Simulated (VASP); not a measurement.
A run of VASP 6.6.1 is set up as follows.

File POSCAR:

```
CuCl
1.0
    0.0000000000      2.7100000000      2.7100000000
    2.7100000000      0.0000000000      2.7100000000
    2.7100000000      2.7100000000      0.0000000000
Cu Cl
1 1
Direct
    0.0000000000      0.0000000000      0.0000000000
    0.2500000000      0.2500000000      0.2500000000
```

INCAR.step1

```
ALGO     = Normal         # electronic algorithm
EDIFF    = 1E-8           # SCF threshold, eV
ENCUT    = 500            # plane-wave cutoff, eV
GGA      = PE             # functional
ISMEAR   = 0              # smearing method
LASPH    = True           # aspherical terms in the spheres
LCHARG   = False          # write CHGCAR
LREAL    = False          # projectors in reciprocal space
LWAVE    = True           # write WAVECAR
NELM     = 100            # most SCF steps
PREC     = Accurate       # precision mode
SIGMA    = 0.01           # smearing width, eV
```

INCAR.step2

```
ALGO     = Exact          # electronic algorithm
EDIFF    = 1E-8           # SCF threshold, eV
ENCUT    = 500            # plane-wave cutoff, eV
GGA      = PE             # functional
ISMEAR   = 0              # smearing method
ISTART   = 1            
LASPH    = True           # aspherical terms in the spheres
LCHARG   = False          # write CHGCAR
LOPTICS  = True           # frequency-dependent dielectric function
LREAL    = False          # projectors in reciprocal space
LWAVE    = True           # write WAVECAR
NBANDS   = 281            # bands
NELM     = 1              # most SCF steps
PREC     = Accurate       # precision mode
SIGMA    = 0.01           # smearing width, eV
```

The input INCAR.step3:

```
ALGO     = EVGW0          # electronic algorithm
EDIFF    = 1E-8           # SCF threshold, eV
ENCUT    = 500            # plane-wave cutoff, eV
ENCUTGW  = 143.3          # cutoff of the response function
GGA      = PE             # functional
ISMEAR   = 0              # smearing method
ISTART   = 1            
LASPH    = True           # aspherical terms in the spheres
LCHARG   = False          # write CHGCAR
LREAL    = False          # projectors in reciprocal space
LWAVE    = False          # write WAVECAR
NBANDS   = 281            # bands
NBANDSGW = 17           
NELMGW   = 1            
NOMEGA   = 48             # frequency points
PREC     = Accurate       # precision mode
PRECFOCK = Fast         
SIGMA    = 0.01           # smearing width, eV
```

KPOINTS

```
k-points
0
Gamma
  2 2 2
```

Potentials or basis: VASP PAW PBE potentials, release 64 (Cu_GW, Cl_GW).

The run is started by

```console
$ cat potpaw_PBE.64/Cu_GW/POTCAR potpaw_PBE.64/Cl_GW/POTCAR > POTCAR
$ cp INCAR.step1 INCAR
$ mpirun -np 1 vasp_std > vasp.out
$ cp INCAR.step2 INCAR
$ mpirun -np 1 vasp_std > vasp.out
$ cp INCAR.step3 INCAR
$ mpirun -np 1 vasp_std > vasp.out
```

Problem. What does it give for the quasiparticle gap?

Solution. 1.23 eV.

Problem. Predict the least direct quasiparticle gap.

Solution. 1.23 eV.

Problem. Predict the least direct gap of the starting levels on the mesh.

Solution. 0.62 eV.

Caveat: the k points lie up to 1.00 Å⁻¹ apart; screening cutoff and mesh are small and nothing is extrapolated, so the quasiparticle values aren't converged.

Time and hardware: the VASP run behind this (2 atoms in its input) needed 40 s of wall time on one MPI rank of Intel Xeon Platinum 8259CL (Skylake/Cascade Lake). The host was shared with other jobs.

Refining the calculation:

There is a warning in the output of the VASP run above:

```
Automatic setting of frequency mesh for GW failed. Frequency mesh
properly not suitable for determining QP energies. Consider
increasing number of kpoints.
```

The frequency grid, with NOMEGA = 48 and OMEGAMAX left to VASP, is too coarse for a Kohn–Sham gap of 0.62 eV. The warning speaks of k-points, but it appears when OMEGAMAX/NOMEGA is more than about half the Kohn–Sham gap, and a denser frequency grid ends it on the same k mesh.

So the calculation was run again with these lines in the INCAR, all else as before:

```
NOMEGA = 112
OMEGAMAX = 30
```

The warning no longer appears. A third run, with NOMEGA = 208, tests whether that is enough.

|  | first run | second run | third run |
| --- | --- | --- | --- |
| quasiparticle gap (eV) | 1.23 | 1.17 | 1.11 |

The gap is not yet settled: the two finer grids differ by 0.06 eV. VASP's default broadening (CSHIFT) shrinks with the grid's spacing, so finer grids also sharpen the poles, and the three values, 1.11 to 1.23 eV, show the uncertainty from this source. The k mesh, the bands and the response cutoff are unchanged, so this says nothing about their convergence.

All runs used VASP 6.6.1, the later ones in a build with local bug fixes that don't change this comparison. The second took 26 s on one core of an Intel Xeon 6975P-C, on a shared host.
